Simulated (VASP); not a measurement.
# Al3B2Sb (P6/mmm) in VASP: a series of runs

Al3B2Sb is run at these levels: PBE; tasks: relaxation of cell and atoms.

Everything below comes from runs of VASP 6.6.1. Logs are shortened: lines on timing, memory, paths and dates and some standing lists are left out, and cuts for length are marked.

## (1) The cell of the first run

The structure is hexagonal, space group P6/mmm (No. 191). The conventional cell has a = 4.292 Å, b = 4.292 Å, c = 6.568 Å, α = 90.00°, β = 90.00°, γ = 120.00°. Al (site symmetry -6m2) has 6 Al at 2.48 Å and 2 B at 3.28 Å within 3.3 Å. Al (site symmetry 6/mmm) has 6 Al at 2.48 Å and 2 Sb at 3.28 Å within 3.3 Å. B (site symmetry -6m2) has 3 B at 2.48 Å and 3 Sb at 2.48 Å and 2 Al at 3.28 Å within 3.3 Å. Within 3.3 Å of Sb (site symmetry 6/mmm) lie 6 B at 2.48 Å and 2 Al at 3.28 Å.

The cell was generated, and may not be a known phase.

## (2) Relaxation of cell and atoms, PBE

The input, INCAR:

```
SYSTEM = Al3B2Sb
PREC = Accurate ; ENCUT = 500
EDIFF = 1E-7 ; ISMEAR = 0
SIGMA = 0.2 ; LREAL = .FALSE.
LASPH = .TRUE. ; NELM = 120
ALGO = Normal ; ISIF = 3
LWAVE = .FALSE. ; LCHARG = .FALSE.
GGA = PE ; IBRION = 2
NSW = 36 ; EDIFFG = -0.08
GGA_COMPAT = .FALSE. ; NELMIN = 4
```

The input, KPOINTS:

```
Automatic mesh
0
G
  4 4 3
  0 0 0
```

The input, POSCAR:

```
Al3B2Sb
1.0
    4.2916950300      0.0000000000      0.0000000000
   -2.1458475200      3.7167169200      0.0000000000
    0.0000000000      0.0000000000      6.5676334100
Al B Sb
3 2 1
Direct
    0.3333333300      0.6666666700      0.0000000000
    0.6666666700      0.3333333300      0.0000000000
    0.0000000000      0.0000000000      0.0000000000
    0.3333333300      0.6666666700      0.5000000000
    0.6666666700      0.3333333300      0.5000000000
    0.0000000000      0.0000000000      0.5000000000
```

Potentials or basis: VASP PAW PBE potentials, release 64 (Al, B, Sb).

Started as:

```sh
$ cat potpaw_PBE.64/Al/POTCAR potpaw_PBE.64/B/POTCAR potpaw_PBE.64/Sb/POTCAR > POTCAR
$ mpirun -np 1 vasp_std > vasp.out
```

OUTCAR:

```text
SYSTEM = Al3B2Sb
   PREC = Accurate
   ENCUT = 500
   EDIFF = 1E-7
   ISMEAR = 0
   LREAL = .FALSE.
   LASPH = .TRUE.
   NELM = 120
   ISIF = 3
   GGA = PE
   IBRION = 2
   NSW = 36
   EDIFFG = -0.08
   NELMIN = 4

 ion  position               nearest neighbor table
   1  0.333  0.667  0.000-   2 2.48   2 2.48   3 2.48   3 2.48   3 2.48   2 2.48
   2  0.667  0.333  0.000-   1 2.48   1 2.48   3 2.48   3 2.48   3 2.48   1 2.48
   3  0.000  0.000  0.000-   1 2.48   2 2.48   2 2.48   1 2.48   2 2.48   1 2.48   6 3.28   6 3.28

   4  0.333  0.667  0.500-   6 2.48   6 2.48   6 2.48
   5  0.667  0.333  0.500-   6 2.48   6 2.48   6 2.48
   6  0.000  0.000  0.500-   4 2.48   5 2.48   5 2.48   4 2.48   5 2.48   4 2.48   3 3.28   3 3.28

  LATTYP: Found a hexagonal cell.
 ALAT       =     4.2916950300
 C/A-ratio  =     1.5303122342

  Lattice vectors:

 A1 = (   4.2916950300,   0.0000000000,   0.0000000000)
 A2 = (  -2.1458475200,   3.7167169200,   0.0000000000)
 A3 = (   0.0000000000,   0.0000000000,   6.5676334100)

Analysis of symmetry for initial positions (statically):
=====================================================================
 Subroutine PRICEL returns:
 Original cell was already a primitive cell.

 Routine SETGRP: Setting up the symmetry group for a
 hexagonal supercell.

 Subroutine GETGRP returns: Found 24 space group operations
 (whereof 24 operations were pure point group operations)
 out of a pool of 24 trial point group operations.

The static configuration has the point symmetry D_6h.

Analysis of symmetry for dynamics (positions and initial velocities):
=====================================================================
 Subroutine PRICEL returns:
 Original cell was already a primitive cell.

 Routine SETGRP: Setting up the symmetry group for a
 hexagonal supercell.

 Subroutine GETGRP returns: Found 24 space group operations
 (whereof 24 operations were pure point group operations)
 out of a pool of 24 trial point group operations.

The dynamic configuration has the point symmetry D_6h.

 Subroutine INISYM returns: Found 24 space group operations
 (whereof 24 operations are pure point group operations),
 and found     1 'primitive' translations

----------------------------------------------------------------------------------------

                                     Primitive cell

  volume of cell :     104.7604

  direct lattice vectors                    reciprocal lattice vectors
     4.291695030  0.000000000  0.000000000     0.233008169  0.134527329  0.000000000
    -2.145847520  3.716716920  0.000000000     0.000000000  0.269054658  0.000000000
     0.000000000  0.000000000  6.567633410     0.000000000  0.000000000  0.152261848

  length of vectors
     4.291695030  4.291695031  6.567633410     0.269054658  0.269054658  0.152261848

  position of ions in fractional coordinates (direct lattice)
     0.333333330  0.666666670  0.000000000
     0.666666670  0.333333330  0.000000000
     0.000000000  0.000000000  0.000000000
     0.333333330  0.666666670  0.500000000
     0.666666670  0.333333330  0.500000000
     0.000000000  0.000000000  0.500000000

  ion indices of the primitive-cell ions
   primitive index   ion index
                 1           1
                 2           2
                 3           3
                 4           4
                 5           5
                 6           6

----------------------------------------------------------------------------------------

 KPOINTS: Automatic mesh

Automatic generation of k-mesh.
 Grid dimensions read from file:
 generate k-points for:    4    4    3

 Generating k-lattice:

  Cartesian coordinates                     Fractional coordinates (reciprocal lattice)
     0.058252042  0.033631832  0.000000000     0.250000000  0.000000000  0.000000000
     0.000000000  0.067263665  0.000000000     0.000000000  0.250000000  0.000000000
     0.000000000  0.000000000  0.050753949     0.000000000  0.000000000  0.333333333

  Length of vectors
     0.067263665  0.067263665  0.050753949

  Shift w.r.t. Gamma in fractional coordinates (k-lattice)
     0.000000000  0.000000000  0.000000000

 Subroutine IBZKPT returns following result:
 ===========================================

 Found      8 irreducible k-points:

 Following reciprocal coordinates:
            Coordinates               Weight
  0.000000  0.000000  0.000000      1.000000
  0.250000  0.000000  0.000000      6.000000
  0.500000  0.000000  0.000000      3.000000
  0.250000  0.250000  0.000000      6.000000
  0.000000  0.000000  0.333333      2.000000
  0.250000  0.000000  0.333333     12.000000
  0.500000  0.000000  0.333333      6.000000
  0.250000  0.250000  0.333333     12.000000
   k-points           NKPTS =      8   k-points in BZ     NKDIM =      8   number of bands    NBANDS=     14
   number of dos      NEDOS =    301   number of ions     NIONS =      6
   total plane-waves  NPLWV =  49152
   dimension x,y,z NGX =    32 NGY =   32 NGZ =   48
   dimension x,y,z NGXF=    64 NGYF=   64 NGZF=   96
   ions per type =               3   2   1
   NGX,Y,Z   is equivalent  to a cutoff of  12.40, 12.40, 12.15 a.u.
   NGXF,Y,Z  is equivalent  to a cutoff of  24.79, 24.79, 24.30 a.u.
 SYSTEM =  Al3B2Sb
   PREC   = accura    normal or accurate (medium, high low for compatibility)
   ISTART =      0    job   : 0-new  1-cont  2-samecut
   ICHARG =      2    charge: 1-file 2-atom 10-const
   ISPIN  =      1    spin polarized calculation?
   LNONCOLLINEAR =      F non collinear calculations
   LSORBIT =      F    spin-orbit coupling
   LASPH  =      T    aspherical Exc in radial PAW
   ENCUT  =  500.0 eV  36.75 Ry    6.06 a.u.   7.82  7.82 11.97*2*pi/ulx,y,z
   NELM   =    120;   NELMIN=  4; NELMDL= -5     # of ELM steps
   EDIFF  = 0.1E-06   stopping-criterion for ELM
   LREAL  =      F    real-space projection
   EDIFFG = -.8E-01   stopping-criterion for IOM
   NSW    =     36    number of steps for IOM
   IBRION =      2    ionic relax: 0-MD 1-quasi-New 2-CG
   NFREE  =      1    steps in history (QN), initial steepest desc. (CG)
   ISIF   =      3    stress and relaxation
   ISYM   =      2    0-nonsym 1-usesym 2-fastsym
   POTIM  = 0.5000    time-step for ionic-motion
   TEBEG  =    0.0;   TEEND  =   0.0 temperature during run
   PSTRESS=    0.0 pullay stress
   NELECT =      20.0000    total number of electrons
   NUPDOWN=      -1.0000    fix difference up-down
   EMIN   =  10.00;   EMAX   =-10.00  energy-range for DOS
   EFERMI =   0.00;   METHOD = LEGACY
   ISMEAR =     0;   SIGMA  =   0.20  broadening in eV -4-tet -1-fermi 0-gaus
   EFERMI_NEDOS =   21; number of points for ismear=-14 and -15
   IALGO  =     38    algorithm
   IMIX   =      4    mixing-type and parameters
     AMIX     =   0.40;   BMIX     =  1.00
     AMIX_MAG =   1.60;   BMIX_MAG =  1.00
  volume/ion in A,a.u.               =      17.46       117.83
  Fermi-wavevector in a.u.,A,eV,Ry     =   0.942654  1.781358 12.090096  0.888597
  Thomas-Fermi vector in A             =   2.070285
   LORBIT       =      0    0 simple, 1 ext, 2 COOP (PROOUT), +10 PAW based schemes
   GGA     = PE    functional components
   LHFCALC =     F    Hartree Fock is set to
   AEXX    =    0.0000 exact exchange contribution
   IVDW    =     0    specifies the selected vdW correction
   LEPSILON=     F    determine dielectric tensor
   LRPA    =     F    only Hartree local field effects (RPA)
 conjugate gradient relaxation of ions
 non-spin polarized calculation
 Gauss-broadening in eV      SIGMA  =   0.20
  energy-cutoff  :      500.00
  volume of cell :      104.76
 maximum number of plane-waves:      2681
 NGX is ok and might be reduce to    32

--------------------------------------- Ionic step        1  -------------------------------------------

 number of electron      19.9999999 magnetization

 Free energy of the ion-electron system (eV)
  ---------------------------------------------------
  ext. energy  EPLUGINS =         0.00000000
  ---------------------------------------------------
  free energy    TOTEN  =       -20.57613384 eV

  energy without entropy =      -20.51772908  energy(sigma->0) =      -20.54693146

------------------------ aborting loop because EDIFF is reached ----------------------------------------

  FORCE on cell =-STRESS in cart. coord.  units (eV):
  Direction    XX          YY          ZZ          XY          YZ          ZX
  --------------------------------------------------------------------------------------
  -------------------------------------------------------------------------------------
  Total       11.2307318     11.2307318     -5.6686222     -0.0000000      0.0000000      0.0000000
  in kB      171.7597489    171.7597488    -86.6943617     -0.0000002      0.0000000      0.0000000
  external PRESSURE =      85.6083787 kB  Pullay stress =       0.0000000 kB
[... 145 lines left out ...]
  energy  without entropy=      -22.3736151185  energy(sigma->0) =      -22.39813294

--------------------------------------- Ionic step        5  -------------------------------------------

 number of electron      20.0000000 magnetization

 E-fermi :   5.8726     XC(G=0):  -9.8952

 val. band max:        5.7931730784   @ k =   0.0000   0.0000   0.3333
 cond. band min:       5.9727438197   @ k =   0.2500   0.0000   0.0000
 fundamental gap:      0.1795707414
 Fermi energy:         5.8726158808

 k-point     1 :       0.0000    0.0000    0.0000
  band No.  band energies     occupation
      1      -5.4497      2.00000
      2      -0.8820      2.00000
      3       1.0028      2.00000
      4       1.4942      2.00000
      5       2.4436      2.00000
      6       3.2501      2.00000
      7       3.2501      2.00000
      8       3.9887      2.00000
      9       3.9887      2.00000
     10       6.0953      0.11531
     11       6.6989      0.00000
     12       6.6989      0.00000
     13       6.8305      0.00000
     14       6.8305      0.00000
[... 194 lines left out ...]
  energy  without entropy=      -22.7587647295  energy(sigma->0) =      -22.77885065

--------------------------------------- Ionic step        7  -------------------------------------------

 number of electron      20.0000001 magnetization

 Free energy of the ion-electron system (eV)
  ---------------------------------------------------
  ext. energy  EPLUGINS =         0.00000000
  ---------------------------------------------------
  free energy    TOTEN  =       -22.81267782 eV

  energy without entropy =      -22.76901272  energy(sigma->0) =      -22.79084527

 E-fermi :   6.8143     XC(G=0): -10.2660

 val. band max:        6.8114986202   @ k =   0.5000   0.0000   0.3333
 cond. band min:       6.9505407063   @ k =   0.2500   0.0000   0.0000
 fundamental gap:      0.1390420861
 Fermi energy:         6.8143359970

 k-point     1 :       0.0000    0.0000    0.0000
  band No.  band energies     occupation
      1      -5.1372      2.00000
      2      -0.2334      2.00000
      3       1.4530      2.00000
      4       2.6961      2.00000
      5       3.6081      2.00000
      6       3.9435      2.00000
      7       3.9435      2.00000
      8       4.6838      2.00000
      9       4.6838      2.00000
     10       7.1918      0.00761
     11       7.6175      0.00000
     12       7.6175      0.00000
     13       7.7315      0.00000
     14       7.7315      0.00000
[... 150 lines left out ...]
  FREE ENERGIE OF THE ION-ELECTRON SYSTEM (eV)
  ---------------------------------------------------
  free  energy   TOTEN  =       -22.8126778246 eV

  energy  without entropy=      -22.7690127192  energy(sigma->0) =      -22.79084527

 reached required accuracy - stopping structural energy minimisation
```

Wall time 2.9 min (1 thread of Intel Xeon (Emerald Rapids), shared host); peak memory 0.22 GiB.

What came out:

- Free energy: -22.8127 eV
- Relaxed volume: 16.26 Å³/atom
- Relaxed cell: a = 4.647 Å, b = 4.647 Å, c = 5.217 Å, α = 90.00°, β = 90.00°, γ = 120.00°
- Space group after relaxing (to 0.1 Å): P6/mmm (No. 191)
- Energy gained by relaxing: 372.8 meV/atom
- Ionic steps: 7
- Pressure after relaxing: 0.1 GPa

Step by step:
```tsv
step	energy change (eV)	largest force (eV/Å)	pressure (GPa)	volume (Å³)
1	0.0000	0.0000	8.56	104.76
2	-0.9901	0.0000	-5.94	118.86
3	-1.0027	0.0000	-6.60	119.97
4	-1.8465	0.0000	-6.94	111.39
5	-2.0114	0.0000	-6.22	107.51
6	-2.2228	0.0000	2.10	95.44
7	-2.2365	0.0000	0.09	97.57
```

Final structure:
```cif
data_structure
_symmetry_space_group_name_H-M 'P 1'
_symmetry_Int_Tables_number 1
_cell_length_a 4.6470
_cell_length_b 4.6470
_cell_length_c 5.2174
_cell_angle_alpha 90.000
_cell_angle_beta 90.000
_cell_angle_gamma 120.000
_cell_volume 97.57
loop_
_atom_site_label
_atom_site_type_symbol
_atom_site_fract_x
_atom_site_fract_y
_atom_site_fract_z
_atom_site_occupancy
Al1 Al 0.33333 0.66667 0.00000 1
Al2 Al 0.66667 0.33333 0.00000 1
Al3 Al 0.00000 0.00000 0.00000 1
B1 B 0.33333 0.66667 0.50000 1
B2 B 0.66667 0.33333 0.50000 1
Sb1 Sb 0.00000 0.00000 0.50000 1
```

Levels at points of the mesh, in eV from the Fermi level:
| k point | band 8 | band 9 | band 10 | band 11 | band 12 | band 13 |
| --- | --- | --- | --- | --- | --- | --- |
| (0.00, 0.00, 0.00) | -2.13 | -2.13 | 0.38 | 0.80 | 0.80 | 0.92 |
| (0.50, 0.00, 0.00) | -2.66 | -1.23 | -0.29 | 0.25 | 2.37 | 2.45 |

Caveat: the k points lie up to 0.40 Å⁻¹ apart in the final cell; the highest band isn't always empty, so the run may have too few bands; a cell axis changed by over 15 % at a fixed basis, so the end point is rough; spin-orbit coupling is left out, which moves the levels of the heavy elements.

## (3) Relaxation of cell and atoms, PBE

This run uses another cell than the first one, of 15.30 Å³/atom.

The input, INCAR:

```
SYSTEM = Al3B2Sb
  PREC = Accurate
  ENCUT = 500
  EDIFF = 1E-7
  ISMEAR = 0
  SIGMA = 0.2
  LREAL = .FALSE.
  LASPH = .TRUE.
  NELM = 120
  ALGO = Normal
  ISIF = 3
  LWAVE = .FALSE.
  LCHARG = .FALSE.
  GGA = PE
  IBRION = 2
  NSW = 36
  EDIFFG = -0.08
  GGA_COMPAT = .FALSE.
  NELMIN = 4
```

The input, KPOINTS:

```
Automatic mesh
0
G
  4 4 4
  0 0 0
```

The input, POSCAR:

```
Al3B2Sb
1.0
    5.3110962100      0.0000000000      0.0000000000
   -2.6555481000      4.5995442400      0.0000000000
    0.0000000000      0.0000000000      3.7586901600
Al B Sb
3 2 1
Direct
    0.5000000000      0.0000000000      0.5000000000
    0.0000000000      0.5000000000      0.5000000000
    0.5000000000      0.5000000000      0.5000000000
    0.3333333300      0.6666666700      0.5000000000
    0.6666666700      0.3333333300      0.5000000000
    0.0000000000      0.0000000000      0.0000000000
```

Potentials or basis: VASP PAW PBE potentials, release 64 (Al, B, Sb).

Started as:

```sh
$ cat potpaw_PBE.64/Al/POTCAR potpaw_PBE.64/B/POTCAR potpaw_PBE.64/Sb/POTCAR > POTCAR
$ mpirun -np 1 vasp_std > vasp.out
```

Wall time 5.2 min (1 thread of Intel Xeon 8481C, shared host); peak memory 0.21 GiB.

The run converged. Its results:

- Free energy: -23.3299 eV
- Relaxed volume: 20.49 Å³/atom
- Relaxed cell: a = 7.039 Å, b = 7.039 Å, c = 2.865 Å, α = 90.00°, β = 90.00°, γ = 120.00°
- Space group after relaxing (to 0.1 Å): P6/mmm (No. 191)
- Pressure after relaxing: 0.0 GPa
- Band gap on the k mesh: zero (bands 10 and 11 overlap by 2.64 eV)

Final structure:
```
Al B Sb
1.0
     7.03883    0.00000    0.00000
    -3.51942    6.09581    0.00000
     0.00000    0.00000    2.86465
Al B Sb
3 2 1
Direct
  0.50000 0.00000 0.50000
  0.00000 0.50000 0.50000
  0.50000 0.50000 0.50000
  0.33333 0.66667 0.50000
  0.66667 0.33333 0.50000
  0.00000 0.00000 0.00000
```

Levels at points of the mesh, in eV from the Fermi level:
```csv
k point,band 7,band 8,band 9,band 10,band 11,band 12,band 13,band 14
"(0.00, 0.00, 0.00)",-4.20,-1.16,-1.16,0.79,3.43,3.43,3.52,3.94
"(0.50, 0.00, 0.00)",-2.47,-2.47,-1.92,0.05,1.96,2.06,2.59,3.53
"(0.00, 0.00, 0.50)",-2.79,-1.91,-1.10,-1.10,-0.54,-0.54,0.17,0.17
"(0.50, 0.00, 0.50)",-2.96,-1.93,-1.22,-1.07,-0.65,0.83,1.19,1.27
```

Caveat: the k points lie up to 0.55 Å⁻¹ apart in the final cell, too coarse for converged energies and pressures of a metal; the volume moved by over 15 % at a fixed basis, so the end points are rough; the highest band isn't always empty, so the run may have too few bands; spin-orbit coupling is left out, which moves the levels of the heavy elements.

The gap in the log of VASP goes by the Fermi energy; the results here count the filled bands.

Checking the settings:

The output of one of the VASP runs behind these results (Al3B2Sb, PBE, 4×4×3 mesh) holds a warning:

```
Your highest band is occupied at some k-points! Unless you are
performing a calculation for an insulator or semiconductor, without
unoccupied bands, you have included TOO FEW BANDS!! Please increase
the parameter NBANDS in file INCAR to ensure that the highest band
is unoccupied at all k-points. It is always recommended to include
a few unoccupied bands to accelerate the convergence of
molecular-dynamics runs (even for insulators or semiconductors),
since the presence of unoccupied bands improves wavefunction
prediction and helps to suppress 'band-crossings'.
```

With 14 bands the highest one wasn't always empty. A run without an empty band can't tell whether further states should be occupied, and if they should, its results are off.

The run was repeated with this line in the INCAR, and nothing else changed:

```
NBANDS = 20
```

The warning no longer appears.

|  | first run | second run |
| --- | --- | --- |
| energy per atom, σ → 0 (eV) | -3.7985 | -3.8024 |
| relaxed volume per atom (Å³) | 16.26 | 16.35 |
| relaxed length of the first cell vector (Å) | 4.647 | 4.660 |
| relaxed length of the third cell vector (Å) | 5.217 | 5.217 |

With the change the energy per atom falls by 0.0039 eV. As far as this setting goes, the second run's values are the better ones. But the second run ends far from its input cell, whose plane waves it kept, so it should be relaxed again from there. The other settings and the input cell are as before, and weren't tested.

Both runs used VASP 6.6.1, the later one in a build with local bug fixes that don't change this comparison. The second took 60 s on one core of an Intel Xeon 6975P-C, on a shared host.
